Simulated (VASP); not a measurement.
A run of VASP 6.6.1 is set up as follows.

Contents of INCAR:

```
SYSTEM = YTaSe3
ALGO     = Normal         ! electronic algorithm
EDIFF    = 1E-7           ! SCF threshold, eV
EDIFFG   = -0.01          ! ionic threshold
ENCUT    = 500            ! plane-wave cutoff, eV
GGA      = PE             ! functional
GGA_COMPAT= .False.      
IBRION   = 2              ! ionic algorithm
ISIF     = 3              ! what is computed and relaxed
ISMEAR   = 0              ! smearing method
LASPH    = .True.         ! aspherical terms in the spheres
LCHARG   = .False.        ! write CHGCAR
LREAL    = .False.        ! projectors in reciprocal space
LWAVE    = .False.        ! write WAVECAR
NELM     = 120            ! most SCF steps
NELMIN   = 4            
NSW      = 100            ! ionic steps
PREC     = Accurate       ! precision mode
SIGMA    = 0.1            ! smearing width, eV
```

KPOINTS

```
k-points
0
Gamma
  8 8 8
  0 0 0
```

File POSCAR:

```
YTaSe3
1.0
    5.0173583375      0.0000000000      0.0000000000
    0.0000000000      5.0173583375      0.0000000000
    0.0000000000      0.0000000000      5.0173583375
Y Ta Se
1 1 3
Direct
    0.5000000000      0.5000000000      0.5000000000
    0.0000000000      0.0000000000      0.0000000000
    0.5000000000      0.0000000000      0.0000000000
    0.0000000000      0.5000000000      0.0000000000
    0.0000000000      0.0000000000      0.5000000000
```

Potentials or basis: VASP PAW PBE potentials, release 64 (Y_sv, Ta_pv, Se).

Run with:

```bash
$ cat potpaw_PBE.64/Y_sv/POTCAR potpaw_PBE.64/Ta_pv/POTCAR potpaw_PBE.64/Se/POTCAR > POTCAR
$ mpirun -np 1 vasp_std > vasp.out
```

Q: Estimate the space group after relaxing (to 0.1 Å).

A: Pm-3m (No. 221).

Q: What does it give for the relaxed volume?

A: 25.19 Å³/atom.

Q: Predict the relaxed cell.

A: a = 5.012 Å, b = 5.012 Å, c = 5.012 Å, α = 90.00°, β = 90.00°, γ = 90.00°.

Step by step:
| step | energy change (eV) | largest force (eV/Å) | pressure (GPa) | volume (Å³) |
| --- | --- | --- | --- | --- |
| 1 | 0.0000 | 0.0000 | -0.24 | 126.31 |
| 2 | -0.0001 | 0.0000 | 0.22 | 125.61 |
| 3 | -0.0003 | 0.0000 | 0.00 | 125.93 |

Caveat: the highest band isn't always empty, so the run may have too few bands.

Cost: a run of the PBE cell relaxation behind this (5 atoms in its input) took 3.4 min on one MPI rank of Intel Xeon Platinum 8559C (Emerald Rapids). The host was shared with other jobs.

A closer look at the VASP input:

There is a warning in the output of the VASP run above:

```
Your highest band is occupied at some k-points! Unless you are
performing a calculation for an insulator or semiconductor, without
unoccupied bands, you have included TOO FEW BANDS!! Please increase
the parameter NBANDS in file INCAR to ensure that the highest band
is unoccupied at all k-points. It is always recommended to include
a few unoccupied bands to accelerate the convergence of
molecular-dynamics runs (even for insulators or semiconductors),
since the presence of unoccupied bands improves wavefunction
prediction and helps to suppress 'band-crossings'.
```

With 24 bands the highest one wasn't always empty. A run without an empty band can't tell whether further states should be occupied, and if they should, its results are off.

So the calculation was run again with this line in the INCAR, and nothing else changed:

```
NBANDS = 34
```

The warning no longer appears.

|  | first run | second run |
| --- | --- | --- |
| relaxed volume per atom (Å³) | 25.19 | 25.18 |
| relaxed length of the first cell vector (Å) | 5.012 | 5.012 |

Here the values hardly move, which could only be known by checking.

Both runs used VASP 6.6.1, the later one in a build with local bug fixes. The second took 185 s on one core of an Intel Xeon 6975P-C, on a shared host.
